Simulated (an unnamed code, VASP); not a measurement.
# WO2: VASP beside the unnamed code

One calculation is typed for both programs; each brings its own data sets. How far apart do they land? The cell is taken from a series of runs on this material, whose earlier steps may have relaxed, scaled, displaced or heated it; both programs get it as it stands.

Program: the unnamed code. Level of theory: plane waves, with VASP 6.6.1 beside it; LDA. Results are calculated unless marked as measured.

## Step 1: Starting point

The cell holds 3 atoms: 1 W and 2 O. Its edges and angles: a = 2.997 Å, b = 2.997 Å, c = 28.308 Å, α = 90.0°, β = 90.0°, γ = 120.0°. Vacuum lies along c.

## Step 2: unnamed code: zone-centre phonons, LDA

The unnamed code runs on its PAW soft_1 files.

Second derivatives magnify differences that forces hide, and they need a tight electronic threshold.

input.yaml

```yaml
crystal:
  lattice:
    - [2.9972852933, 0.0, 0.0]
    - [-1.4986426467, 2.5957252064, 0.0]
    - [0.0, 0.0, 28.308]
  atoms:
    - { symbol: W, position: [0.0, 0.0, 0.3532570298] }
    - { symbol: O, position: [0.3333333333, 0.6666666667, 0.3920943637] }
    - { symbol: O, position: [0.6666666667, 0.3333333333, 0.3144196959] }
  periodic: [true, true, false]
kpoints:
  mp_grid: { grid: [18, 18, 1] }
hamiltonian:
  xc: lda
  pseudopotentials: { kind: paw, paw: { folder: soft_1 }, xc_functional: pbe }
scf:
  occupations: { method: methfessel_paxton, width: 0.2 }
output:
  eigenvalues: true
phonons:
  method: dfpt
```

On the command line:

```sh
> dft run input.yaml --threads 4 --pin off --max-ram 16384MiB --backend cpu --events-out ev --progress --plain --runs-dir out
```

Numbers of over 12 decimals in the logs are rounded to 6 here.

The program printed:

```text
Warning: crystal.symmetry: narrowed to the stabiliser of the run's FFT grids — unitary ops 12 → 6. A phonons.method: dfpt run fills in the rows of the dynamical matrix that it does not solve by its symmetry operations, which is exact only for operations that map its FFT grids onto themselves: filled in by any other, the frequencies could depend on the order in which like atoms are typed, or, by more than the grids' own error, on where the crystal sits among the grids' points. Excluded: 6 operations. The run can therefore solve more perturbations, solve them on more k-points, or both, and cost more. [rest of the remark cut]
Engine: dft, x86_64-unknown-linux-gnu
Pseudopotentials: kind: paw
Pseudopotential: W, paw, valence charge 14, recommended cutoff 420 eV (normal), soft_1/W.paw
Pseudopotential: O, paw, valence charge 6, recommended cutoff 420 eV (normal), soft_1/O.paw
Functional definition: SPW92
  exchange = slater_x
  correlation = pw_c
Crystal: 3 atoms, lattice volume = 220.240 Å³
Basis set: ecut = 420 eV, 4187 PW (Γ), exchange–correlation on 48×48×384 points (8 copies of the dense FFT grid, shifted against one another)
Bands: 17, of which v1, the nominal top of the filled ones, is band 13 counted from 1 (12 counted from 0)
Symmetry: 12 space group operations
k-points: 91 of 324 (irreducible under 2 space group operations, time reversal used)
Non-local potential: W, projectors of the file, l = 0: 3, l = 1: 2, l = 2: 2, l = 3: 1
Non-local potential: O, projectors of the file, l = 0: 2, l = 1: 2, l = 2: 1
PAW form: soft (Blöchl's): semilocal exchange-correlation on the pseudo side does not see the compensation charge
PAW frozen core: W, regenerated for the run's functional, and the local potential with it (the file was generated under x = pbe(κ = 0.804, μ = 0.219515), c = pbe(β = 0.066725))
PAW frozen core: O, regenerated for the run's functional, and the local potential with it (the file was generated under x = pbe(κ = 0.804, μ = 0.219515), c = pbe(β = 0.066725))
PAW one-centre angular grid: W, 590 points (default); XC on 64 Gauss nodes
PAW one-centre angular grid: O, 110 points (default); XC on 64 Gauss nodes
Initial density: superposition of atomic densities (neutral atoms: chi_scale 0, normalization atom)
Initial wavefunctions: pseudopotential atomic-orbital guess
Functional: x = slater, c = lda
SCF iter   1: F=—  HF=-11243.287035 eV  |F-HF|=—  |Δ(HF+E_count)|=         —  Δρ=6.61e-2  dr2=1.05e1  ethr=3.10e-3  ⟨swp⟩=10.8  Hψ=12859  notcnv=0
preconditioner: auto → LDOS  [metal: Δε(μ)=0.049 eV  Ē_g=13.020 eV  σ=0.200 eV  W_gap=0.20  n_scr=16 (ndim 8)  ℏωp=10.6 eV  f_vac=0.803  D(μ)=0.94/eV (n_scr^D=6)  β→1.0]
SCF iter   2: F=—  HF=-11243.158130 eV  |F-HF|=—  |Δ(HF+E_count)|=   1.29e-1  S|Δr|=    0.00e0  Δρ=8.11e-2  dr2=1.17e1  ethr=3.10e-3  ⟨swp⟩=5.7  Hψ=6792  notcnv=0
SCF iter   3: F=—  HF=-11240.777910 eV  |F-HF|=—  |Δ(HF+E_count)|=    2.38e0  S|Δr|=    0.00e0  Δρ=7.24e-3  dr2=5.87e-2  ethr=3.10e-3  ⟨swp⟩=4.7  Hψ=5413  notcnv=0
SCF iter   4: F=—  HF=-11240.766821 eV  |F-HF|=—  |Δ(HF+E_count)|=   1.11e-2  S|Δr|=    0.00e0  Δρ=2.66e-3  dr2=1.99e-2  ethr=2.26e-4  ⟨swp⟩=3.7  Hψ=4874  notcnv=0
SCF iter   5: F=—  HF=-11240.762452 eV  |F-HF|=—  |Δ(HF+E_count)|=   4.37e-3  S|Δr|=    0.00e0  Δρ=3.15e-4  dr2=1.19e-4  ethr=7.65e-5  ⟨swp⟩=2.9  Hψ=2618  notcnv=0
SCF iter   6: F=—  HF=-11240.762616 eV  |F-HF|=—  |Δ(HF+E_count)|=   1.64e-4  S|Δr|=    0.00e0  Δρ=1.26e-4  dr2=3.82e-5  ethr=4.56e-7  ⟨swp⟩=4.0  Hψ=3976  notcnv=0
SCF iter   7: F=—  HF=-11240.762615 eV  |F-HF|=—  |Δ(HF+E_count)|=   8.82e-7  S|Δr|=    0.00e0  Δρ=3.39e-5  dr2=3.67e-6  ethr=1.47e-7  ⟨swp⟩=3.2  Hψ=3283  notcnv=0
SCF iter   8: F=—  HF=-11240.762610 eV  |F-HF|=—  |Δ(HF+E_count)|=   5.05e-6  S|Δr|=    0.00e0  Δρ=4.45e-6  dr2=2.04e-8  ethr=1.41e-8  ⟨swp⟩=3.5  Hψ=3276  notcnv=0
SCF iter   9: F=—  HF=-11240.762699 eV  |F-HF|=—  |Δ(HF+E_count)|=   8.97e-5  S|Δr|=    0.00e0  Δρ=1.89e-6  dr2=1.22e-8  ethr=7.84e-11  ⟨swp⟩=3.9  Hψ=3937  notcnv=0
SCF iter  10: F=—  HF=-11240.762699 eV  |F-HF|=—  |Δ(HF+E_count)|=   3.04e-8  S|Δr|=    0.00e0  Δρ=1.63e-7  dr2=5.39e-11  ethr=4.69e-11  ⟨swp⟩=3.1  Hψ=2637  notcnv=0
SCF iter  11: F=—  HF=-11240.762699 eV  |F-HF|=—  |Δ(HF+E_count)|=  5.15e-10  S|Δr|=    0.00e0  Δρ=1.07e-7  dr2=1.74e-11  ethr=1.00e-12  ⟨swp⟩=16.8  Hψ=15112  notcnv=0
SCF iter  12: F=-11240.762699 eV  HF=-11240.762699 eV  |F-HF|=3.64e-12  |Δ(HF+E_count)|=  4.91e-11  S|Δr|=    0.00e0  Δρ=1.68e-8  dr2=5.45e-13  ethr=1.00e-12  ⟨swp⟩=9.0  Hψ=9268  notcnv=0
SCF 1 converged in 12 iterations: F = -11240.762699 eV  dr2 = 5.45e-13
  greatest PAW one-centre occupation: 0.999 electrons in one spin orbital (limit 2), on the W atom at site 0 (counted from 0), in its partial waves of l = 0
DFPT response loops at Γ: preconditioner auto → none (partly filled bands, converged f_vac=0.817); β = 0.50; Broyden in place of MSR1
SCF converged after 12 iterations
Stability not checked: this state was not tested for a lower state beside it, because cold or Methfessel-Paxton smearing, or corrected tetrahedra, fill the levels in a way that the test cannot read (fill_not_monotonic; see scf.lower_state_search)
Free energy (F): -11240.762699 eV
Harris-Foulkes:  -11240.762699 eV  (|F-HF|=3.64e-12)
Internal energy: -11240.759654 eV  (E = F + TS)
E sigma→0 (E₀):  -11240.761938 eV
Entropy (-TS):   -0.003046 eV (-1.015 meV/atom)
Fermi energy:    -5.879451 eV
--- Per-component energies (eV) ---
  E_band       = -696.196245
  E_kinetic    = 753.206571
  E_local      = -49001.422245  (includes V_loc(G=0)·N_el)
  E_nonlocal   = 89.151350
  E_hartree    = 24063.134619
  E_xc         = -403.960576
  E_vxc        = -409.029438  (∫ρ·V_xc dr)
  E_paw        = -8626.770193  (= ΣΔE_a)
  E_vpaw       = -254.373512  (= ΣTr[D̂ρ^β])
  E_aug_tail   = 0.001739  (compensation charges beyond the density's cutoff)
  E_ewald      = 21885.421990
  E_core_change = 0.477092  (= ΣΔE_core)
  E_smearing   = -0.003046  (= −TS)
  E_closure    = 0.000000  (closes the sum)
  Σ components = -11240.762699   (vs F -11240.762699, Δ=0.00e0)
--- Band table (eV; the first three rows and the last of 91) ---
  k-point 0: bands = [... 9 lower, -10.2444, -9.7361, -9.7361, -6.5098, -6.5098, -4.6747, -2.6628, -1.1546]
  k-point 1: bands = [... 9 lower, -10.1789, -9.9399, -9.8201, -6.4874, -6.4023, -4.6631, -2.5235, -1.3732]
  k-point 2: bands = [... 9 lower, -10.4948, -10.0287, -9.9785, -6.4641, -6.1228, -4.6357, -2.1854, -1.6586]
  k-point 90: bands = [... 9 lower, -11.5942, -11.2570, -10.1879, -5.8796, -5.2865, -4.2414, -1.1901, -0.8219]
--- Phonons (Γ-DFPT): 6 representative perturbations + reference, on 91 of 324 k-points (Σ response iterations 33) ---
  ASR residual: 2.436e-5 → 0.000e0 eV/Å²; symmetrization residual: 1.167e-5 eV/Å²
  The last average, over the group as it would stand without the narrowing to the FFT grids, took up to 9.149e-7 eV/Å² of the zone centre's force constants
  ASR residual per site (eV/Å²): 2.44e-5 1.04e-5 9.48e-6
  Γ frequencies (cm⁻¹): 0.00 0.00 0.00 289.82 289.82 354.23 354.23 523.21 561.22
  non-analytic LO–TO correction: not included (Born effective charges unavailable; polar crystals: no LO–TO splitting at Γ)
```

It took 22 s on 4 threads of AMD EPYC 9R45 (Zen 5), shared host; peak memory 1.3 GiB.

(Continued in part 2 of 2.)

[Lines on the potential files, build, host, timing and source positions are cut from VASP's logs without a mark.]

[Logs are printed without paths, hosts, clocks, repeated set-up lines and the standing remarks that a program may print on its own settings, such as how far it seeks lower states.]

[Hosts, paths, dates, database ids (printed as entryN), source tags and the programs' standing remarks are cut or masked in the printed files.]

[VASP runs that did not converge can be left out without a line of their own.]
